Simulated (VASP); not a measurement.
# LiSe4 (P1) in VASP: further runs

The runs below take LiSe4 through single point, relaxation of cell and atoms, with PBE.

Program: VASP 6.6.1. These are calculated values, not measurements. Logs are shortened: lines on timing, memory, paths and dates and some standing lists are left out, and cuts for length are marked.

## 1. The cell of the first run

The typed cell holds 5 atoms: a = 3.384 Å, b = 3.553 Å, c = 4.940 Å, α = 93.72°, β = 90.05°, γ = 90.83°.

The cell was generated, and may not be a known phase.

## 2. Single point, PBE

Contents of INCAR:

```
PREC = Accurate
ENCUT = 520
EDIFF = 1E-6
ISMEAR = 0
SIGMA = 0.1
LREAL = F
LASPH = T
NELM = 60
ALGO = Normal
ISIF = 2
LWAVE = F
LCHARG = T
GGA = PE
LELF = T
LVHAR = T
NBANDS = 22
```

Contents of KPOINTS:

```
regular mesh
0
Gamma
  6 6 4
```

Contents of POSCAR:

```
LiSe4
1.0
    3.3837556000      0.0000000000      0.0000000000
   -0.0516040900      3.5528486800      0.0000000000
   -0.0038917100     -0.3207673000      4.9300162600
Li Se
1 4
Direct
    0.5000000000      0.0000000000      0.7500000000
    0.5005679700      0.5000479800      0.4992449900
    0.4878830000      0.4887810100      0.0007420000
    0.0001590000      0.9999979700      0.4991550100
    0.0112280000      0.0117830000      0.0011440000
```

Potentials or basis: VASP PAW PBE potentials, release 64 (Li_sv, Se).

Run with:

```console
$ cat potpaw_PBE.64/Li_sv/POTCAR potpaw_PBE.64/Se/POTCAR > POTCAR
$ mpirun -np 1 vasp_std > vasp.out
```

OUTCAR:

```text
PREC = Accurate
   ENCUT = 520
   EDIFF = 1E-6
   ISMEAR = 0
   LREAL = F
   LASPH = T
   NELM = 60
   ISIF = 2
   GGA = PE

 ion  position               nearest neighbor table
   1  0.500  0.000  0.750-   5 2.07   3 2.07   4 2.10   4 2.10   2 2.10   5 2.13   2 2.23   3 2.26

   2  0.501  0.500  0.499-   1 2.10   1 2.23   4 2.43   4 2.44   3 2.46   4 2.47   4 2.47   3 2.48

   3  0.488  0.489  0.001-   1 2.07   1 2.26   5 2.32   2 2.46   5 2.47   5 2.48   2 2.48   5 2.55

   4  0.000  1.000  0.499-   1 2.10   1 2.10   2 2.43   2 2.44   5 2.46   2 2.47   2 2.47   5 2.48

   5  0.011  0.012  0.001-   1 2.07   1 2.13   3 2.32   4 2.46   3 2.47   4 2.48   3 2.48   3 2.55

  LATTYP: Found a triclinic cell.
 ALAT       =     3.5532234274
 B/A-ratio  =     1.3708484586
 C/A-ratio  =     1.9207753569
 COS(alpha) =     0.0006915364
 COS(beta)  =     0.4808375509
 COS(gamma) =     0.7193862221

  Lattice vectors:

 A1 = (   0.0516040900,  -3.5528486800,   0.0000000000)
 A2 = (  -3.3321515100,  -3.5528486800,   0.0000000000)
 A3 = (   3.4392514000,  -3.2320813800,  -4.9300162600)

Analysis of symmetry for initial positions (statically):
=====================================================================
 Subroutine PRICEL returns:
 Original cell was already a primitive cell.

 Routine SETGRP: Setting up the symmetry group for a
 triclinic supercell.

 Subroutine GETGRP returns: Found  1 space group operations
 (whereof  1 operations were pure point group operations)
 out of a pool of  2 trial point group operations.

The static configuration has the point symmetry C_1 .

Analysis of symmetry for dynamics (positions and initial velocities):
=====================================================================
 Subroutine PRICEL returns:
 Original cell was already a primitive cell.

 Routine SETGRP: Setting up the symmetry group for a
 triclinic supercell.

 Subroutine GETGRP returns: Found  1 space group operations
 (whereof  1 operations were pure point group operations)
 out of a pool of  2 trial point group operations.

The dynamic configuration has the point symmetry C_1 .

 Subroutine INISYM returns: Found  1 space group operations
 (whereof  1 operations are pure point group operations),
 and found     1 'primitive' translations

----------------------------------------------------------------------------------------

                                     Primitive cell

  volume of cell :      59.2685

  direct lattice vectors                    reciprocal lattice vectors
     3.383755600  0.000000000  0.000000000     0.295529618  0.004292481  0.000512575
    -0.051604090  3.552848680  0.000000000     0.000000000  0.281464281  0.018313233
    -0.003891710 -0.320767300  4.930016260     0.000000000  0.000000000  0.202839088

  length of vectors
     3.383755600  3.553223427  4.940441997     0.295561234  0.282059419  0.202839088

  position of ions in fractional coordinates (direct lattice)
     0.500000000  1.000000000  0.750000000
     0.500567970  0.500047980  0.499244990
     0.487883000  0.488781010  0.000742000
     0.000159000  0.999997970  0.499155010
     0.011228000  0.011783000  0.001144000

  ion indices of the primitive-cell ions
   primitive index   ion index
                 1           1
                 2           2
                 3           3
                 4           4
                 5           5

----------------------------------------------------------------------------------------

 KPOINTS: regular mesh

Automatic generation of k-mesh.
 Grid dimensions read from file:
 generate k-points for:    6    6    4

 Generating k-lattice:

  Cartesian coordinates                     Fractional coordinates (reciprocal lattice)
     0.049254936  0.000715414  0.000085429     0.166666667  0.000000000  0.000000000
     0.000000000  0.046910714  0.003052206     0.000000000  0.166666667 -0.000000000
     0.000000000  0.000000000  0.050709772     0.000000000  0.000000000  0.250000000

  Length of vectors
     0.049260206  0.047009903  0.050709772

  Shift w.r.t. Gamma in fractional coordinates (k-lattice)
     0.000000000  0.000000000  0.000000000

 Subroutine IBZKPT returns following result:
 ===========================================

 Found     76 irreducible k-points:

 Following reciprocal coordinates:
            Coordinates               Weight
  0.000000  0.000000  0.000000      1.000000
  0.166667  0.000000  0.000000      2.000000
  0.333333 -0.000000 -0.000000      2.000000
  0.500000 -0.000000  0.000000      1.000000
  0.000000  0.166667  0.000000      2.000000
  0.166667  0.166667  0.000000      2.000000
[... 16 lines left out ...]
  0.333333 -0.000000  0.250000      2.000000
  0.500000 -0.000000  0.250000      2.000000
 [... further k-points ...]
   k-points           NKPTS =     76   k-points in BZ     NKDIM =     76   number of bands    NBANDS=     22
   number of dos      NEDOS =    301   number of ions     NIONS =      5
   total plane-waves  NPLWV =  31360
   dimension x,y,z NGX =    28 NGY =   28 NGZ =   40
   dimension x,y,z NGXF=    56 NGYF=   56 NGZF=   80
   ions per type =               1   4
   NGX,Y,Z   is equivalent  to a cutoff of  13.76, 13.10, 13.46 a.u.
   NGXF,Y,Z  is equivalent  to a cutoff of  27.51, 26.20, 26.92 a.u.
 SYSTEM =  unknown system
   PREC   = accura    normal or accurate (medium, high low for compatibility)
   ISTART =      0    job   : 0-new  1-cont  2-samecut
   ICHARG =      2    charge: 1-file 2-atom 10-const
   ISPIN  =      1    spin polarized calculation?
   LNONCOLLINEAR =      F non collinear calculations
   LSORBIT =      F    spin-orbit coupling
   LASPH  =      T    aspherical Exc in radial PAW
   ENCUT  =  520.0 eV  38.22 Ry    6.18 a.u.   6.29  6.61  9.19*2*pi/ulx,y,z
   NELM   =     60;   NELMIN=  2; NELMDL= -5     # of ELM steps
   EDIFF  = 0.1E-05   stopping-criterion for ELM
   LREAL  =      F    real-space projection
   EDIFFG = 0.1E-04   stopping-criterion for IOM
   NSW    =      0    number of steps for IOM
   IBRION =     -1    ionic relax: 0-MD 1-quasi-New 2-CG
   NFREE  =      0    steps in history (QN), initial steepest desc. (CG)
   ISIF   =      2    stress and relaxation
   ISYM   =      2    0-nonsym 1-usesym 2-fastsym
   POTIM  = 0.5000    time-step for ionic-motion
   TEBEG  =    0.0;   TEEND  =   0.0 temperature during run
   PSTRESS=    0.0 pullay stress
   NELECT =      27.0000    total number of electrons
   NUPDOWN=      -1.0000    fix difference up-down
   EMIN   =  10.00;   EMAX   =-10.00  energy-range for DOS
   EFERMI =   0.00;   METHOD = LEGACY
   ISMEAR =     0;   SIGMA  =   0.10  broadening in eV -4-tet -1-fermi 0-gaus
   EFERMI_NEDOS =   21; number of points for ismear=-14 and -15
   IALGO  =     38    algorithm
   IMIX   =      4    mixing-type and parameters
     AMIX     =   0.40;   BMIX     =  1.00
     AMIX_MAG =   1.60;   BMIX_MAG =  1.00
  volume/ion in A,a.u.               =      11.85        79.99
  Fermi-wavevector in a.u.,A,eV,Ry     =   1.259664  2.380420 21.589092  1.586754
  Thomas-Fermi vector in A             =   2.393213
   LORBIT       =      0    0 simple, 1 ext, 2 COOP (PROOUT), +10 PAW based schemes
   GGA     = PE    functional components
   LHFCALC =     F    Hartree Fock is set to
   AEXX    =    0.0000 exact exchange contribution
   IVDW    =     0    specifies the selected vdW correction
   LEPSILON=     F    determine dielectric tensor
   LRPA    =     F    only Hartree local field effects (RPA)
 non-spin polarized calculation
 Gauss-broadening in eV      SIGMA  =   0.10
  energy-cutoff  :      520.00
  volume of cell :       59.27
 maximum number of plane-waves:      1616
 NGX is ok and might be reduce to    28
   NGX = 13   NGY = 13   NGZ = 19

 number of electron      27.0000003 magnetization

 Free energy of the ion-electron system (eV)
  ---------------------------------------------------
  ext. energy  EPLUGINS =         0.00000000
  ---------------------------------------------------
  free energy    TOTEN  =        -6.10396078 eV

  energy without entropy =       -6.09316098  energy(sigma->0) =       -6.09856088

 E-fermi :  12.0601     XC(G=0): -12.2564

 val. band max:       12.0556744130   @ k =   0.5000   0.1667   0.2500
 cond. band min:      12.0612497074   @ k =   0.0000  -0.3333   0.2500
 fundamental gap:      0.0055752944
 Fermi energy:        12.0601191806

 k-point     1 :       0.0000    0.0000    0.0000
  band No.  band energies     occupation
      1     -36.1225      2.00000
      2      -9.1646      2.00000
      3      -5.6555      2.00000
      4      -1.0261      2.00000
      5       0.2324      2.00000
      6       2.4200      2.00000
[... 14 lines left out ...]
     21      18.0085      0.00000
     22      18.2741      0.00000

 k-point     2 :       0.1667    0.0000    0.0000
  band No.  band energies     occupation
      1     -36.1203      2.00000
      2      -8.8588      2.00000
      3      -5.3213      2.00000
      4      -2.2687      2.00000
      5       0.4883      2.00000
      6       2.1080      2.00000
[... 14 lines left out ...]
     21      18.4773      0.00000
     22      19.0786      0.00000

 k-point     3 :       0.3333   -0.0000   -0.0000
  band No.  band energies     occupation
      1     -36.1159      2.00000
      2      -7.9536      2.00000
      3      -4.5791      2.00000
      4      -4.1653      2.00000
      5      -0.3878      2.00000
      6       1.2541      2.00000
[... 14 lines left out ...]
     21      19.5373      0.00000
     22      19.8876      0.00000
[... 476 lines left out ...]
 k-point    23 :       0.3333   -0.0000    0.2500
  band No.  band energies     occupation
      1     -36.1159      2.00000
      2      -7.6143      2.00000
      3      -5.3280      2.00000
      4      -4.0204      2.00000
      5      -1.5006      2.00000
      6       2.9267      2.00000
[... 14 lines left out ...]
     21      19.1380      0.00000
     22      20.5291      0.00000

 k-point    24 :       0.5000   -0.0000    0.2500
  band No.  band energies     occupation
      1     -36.1137      2.00000
      2      -6.3779      2.00000
      3      -5.8597      2.00000
      4      -3.8299      2.00000
      5      -3.4048      2.00000
      6       3.9971      2.00000
[... 14 lines left out ...]
     21      19.9734      0.00000
     22      21.7724      0.00000

 [... further k-points ...]
[... 5 lines left out ...]
  --------------------------------------------------------------------------------------
  -------------------------------------------------------------------------------------
  Total       41.9879861     43.6200777     40.7887140      0.4088796     -0.1160071     -0.6963365
  in kB     1135.0410718   1179.1606210   1102.6217267     11.0530450     -3.1359635    -18.8237300
  external PRESSURE =    1138.9411398 kB  Pullay stress =       0.0000000 kB

 VOLUME and BASIS-vectors are now :
 -----------------------------------------------------------------------------
  energy-cutoff  :      520.00
  volume of cell :       59.27
      direct lattice vectors                 reciprocal lattice vectors
     3.383755600  0.000000000  0.000000000     0.295529618  0.004292481  0.000512575
    -0.051604090  3.552848680  0.000000000     0.000000000  0.281464281  0.018313233
    -0.003891710 -0.320767300  4.930016260     0.000000000  0.000000000  0.202839088

 POSITION                                       TOTAL-FORCE (eV/Angst)
 -----------------------------------------------------------------------------------
      1.68896     -0.24058      3.69751         0.492378     -0.424106     -0.097441
      1.66605      1.61645      2.46129        -0.084117     -0.836837     -1.619813
      1.62565      1.73633      0.00366         1.108023      2.650562      1.741731
     -0.05301      3.39273      2.46084         0.101642      0.341240     -2.306371
      0.03738      0.04150      0.00564        -1.617926     -1.730860      2.281894
 -----------------------------------------------------------------------------------
    total drift:                               -0.000182     -0.000178     -0.000008

  FREE ENERGIE OF THE ION-ELECTRON SYSTEM (eV)
  ---------------------------------------------------
  free  energy   TOTEN  =        -6.1039607804 eV

  energy  without entropy=       -6.0931609775  energy(sigma->0) =       -6.09856088
```

It took 87 s on 1 thread of AMD EPYC 7R13 (Zen 3), shared host; peak memory 0.2 GiB.

What came out:

```yaml
Free_energy: -6.1040 eV
Largest_force: 3.360 eV/Å
Band_gap_on_the_k_mesh: zero (an odd number of electrons rules out a gap without spin polarisation)
```

Forces on the atoms (eV/Å):
```
Li   0.492 -0.424 -0.097
Se  -0.084 -0.837 -1.620
Se   1.108  2.651  1.742
Se   0.102  0.341 -2.306
Se  -1.618 -1.731  2.282
```

Caveat: the cutoff is under 1.25 times the usual one of these potentials, so pressure, stress and relaxed cells hold a basis-set (Pulay) error; an odd number of electrons without spin polarisation forces a metal; a magnetic or distorted state may lie lower.

## 3. Relaxation of cell and atoms, PBE

Contents of INCAR:

```
SYSTEM = LiSe4
PREC     = Accurate       ! precision mode
ENCUT    = 600            ! plane-wave cutoff, eV
EDIFF    = 1E-7           ! SCF threshold, eV
ISMEAR   = 0              ! smearing method
SIGMA    = 0.1            ! smearing width, eV
LREAL    = .FALSE.        ! projectors in reciprocal space
LASPH    = .TRUE.         ! aspherical terms in the spheres
NELM     = 100            ! most SCF steps
ALGO     = Normal         ! electronic algorithm
ISIF     = 3              ! what is computed and relaxed
LWAVE    = .FALSE.        ! write WAVECAR
LCHARG   = .FALSE.        ! write CHGCAR
GGA      = PE             ! functional
IBRION   = 2              ! ionic algorithm
NSW      = 90             ! ionic steps
EDIFFG   = -0.04          ! ionic threshold
```

Contents of KPOINTS:

```
Automatic mesh
0
G
  6 6 4
  0 0 0
```

POSCAR is that of step 2.

Potentials or basis: VASP PAW PBE potentials, release 64 (Li_sv, Se).

Run with:

```console
$ cat potpaw_PBE.64/Li_sv/POTCAR potpaw_PBE.64/Se/POTCAR > POTCAR
$ mpirun -np 1 vasp_std > vasp.out
```

Wall time 33 min (1 thread of AMD EPYC 7R13 (Zen 3), shared host); peak memory 0.21 GiB.

Results (log left out):

```yaml
Free_energy: -16.9084 eV
Relaxed_volume: 22.93 Å³/atom
Relaxed_cell: a = 4.664 Å, b = 4.785 Å, c = 5.406 Å, α = 90.27°, β = 89.90°, γ = 108.17°
Space_group_after_relaxing_to_0.1_Å: P2/m (No. 10)
Energy_gained_by_relaxing: 2160.2 meV/atom
Ionic_steps: 49
Pressure_after_relaxing: 0.0 GPa
Largest_force_after_relaxing: 0.034 eV/Å
```

Forces on the atoms (eV/Å):
```
Li  -0.006  0.001  0.000
Se   0.010  0.010  0.005
Se   0.002  0.004  0.002
Se   0.024 -0.019 -0.016
Se  -0.031  0.003  0.009
```

Stress tensor (GPa, compression positive):
```
 0.14  0.05  0.04
 0.05  0.03 -0.04
 0.04 -0.04 -0.20
```

Step by step:
```tsv
step	energy change (eV)	largest force (eV/Å)	pressure (GPa)	volume (Å³)
1	0.0000	3.3572	113.83	59.27
3	-10.1025	0.3229	-0.05	104.39
5	-10.1213	0.1863	0.38	103.61
7	-10.1527	0.1065	-0.03	104.41
9	-10.1585	0.1198	-0.02	104.69
11	-10.1630	0.0440	0.08	104.54
13	-10.3276	0.2077	1.67	103.64
15	-10.4742	0.5242	3.83	102.74
17	-10.4907	0.8318	5.61	102.12
19	-10.4938	0.7611	5.33	102.21
21	-10.4946	0.7933	5.43	102.22
23	-10.4955	0.8363	5.57	102.24
25	-10.5009	0.8313	5.49	102.36
27	-10.5220	0.8115	5.19	102.87
29	-10.5951	0.7338	4.03	104.92
31	-10.7352	0.4469	0.40	113.28
33	-10.7509	0.3433	-0.25	115.10
35	-10.7690	0.2169	-0.42	115.29
37	-10.7852	0.1697	0.57	114.16
39	-10.7938	0.0557	-0.20	115.66
41	-10.7951	0.0496	-0.16	115.47
43	-10.7974	0.0582	-0.08	115.02
45	-10.7994	0.0550	0.23	114.36
47	-10.8006	0.0489	-0.03	114.69
49	-10.8012	0.0344	-0.01	114.64
```

Final structure:
```
CELL_PARAMETERS angstrom
4.60750 -0.72522 -0.02051
-0.76670 4.72122 0.13903
0.00488 -0.18412 5.40271
ATOMIC_POSITIONS crystal
Li 0.49980 0.00103 0.75006
Se 0.50132 0.50167 0.48314
Se 0.50252 0.50150 0.01640
Se 0.99674 0.99982 0.48413
Se 0.99946 0.99659 0.01655
```

Levels at points of the mesh, in eV from the Fermi level:
```csv
k point,band 11,band 12,band 13,band 14,band 15,band 16
"(0.00, 0.00, 0.00)",-2.58,-0.20,-0.01,2.61,3.48,3.86
"(0.50, 0.00, 0.00)",-2.37,-0.85,-0.52,-0.15,0.01,4.29
"(0.00, 0.50, 0.00)",-2.32,-0.70,-0.48,-0.12,0.05,4.26
"(0.50, 0.50, 0.00)",-2.26,-0.56,1.58,2.81,3.73,3.97
"(0.00, 0.00, 0.50)",-1.61,-1.55,-1.42,-0.89,0.75,3.18
"(0.50, 0.00, 0.50)",-1.86,-1.70,-1.57,-1.27,-1.12,-0.73
"(0.00, 0.50, 0.50)",-1.73,-1.67,-1.54,-1.23,-1.09,-0.70
"(0.50, 0.50, 0.50)",-1.42,-1.09,0.08,0.41,0.60,3.33
```

Caveat: the cutoff is under 1.25 times the usual one of these potentials, so pressure, stress and relaxed cells hold a basis-set (Pulay) error; the volume moved by over 15 % at a fixed basis, so the end points are rough; the highest band isn't always empty, so the run may have too few bands.

The «fundamental gap» in VASP's log is the distance between the sampled levels on either side of the Fermi energy, which even a metal has on a finite mesh.

A second look at the settings:

There is a warning in the output of one of the VASP runs behind these results (LiSe4, PBE, 6×6×4 mesh):

```
Your highest band is occupied at some k-points! Unless you are
performing a calculation for an insulator or semiconductor, without
unoccupied bands, you have included TOO FEW BANDS!! Please increase
the parameter NBANDS in file INCAR to ensure that the highest band
is unoccupied at all k-points. It is always recommended to include
a few unoccupied bands to accelerate the convergence of
molecular-dynamics runs (even for insulators or semiconductors),
since the presence of unoccupied bands improves wavefunction
prediction and helps to suppress 'band-crossings'.
```

With 17 bands the highest one wasn't always empty. A run without an empty band can't tell whether further states should be occupied, and if they should, its results are off.

The run was repeated with this line in the INCAR, and nothing else changed:

```
NBANDS = 24
```

The warning no longer appears.

|  | first run | second run |
| --- | --- | --- |
| energy per atom, σ → 0 (eV) | -3.3801 | -3.3801 |
| relaxed volume per atom (Å³) | 22.93 | 22.93 |
| relaxed length of the first cell vector (Å) | 4.664 | 4.664 |
| relaxed length of the second cell vector (Å) | 4.785 | 4.785 |
| relaxed length of the third cell vector (Å) | 5.406 | 5.406 |

Here the values hardly move, which could only be known by checking.

Both runs used VASP 6.6.1, the later one in a build with local bug fixes. The second took 20 min on one core of an Intel Xeon 6975P-C, on a shared host.
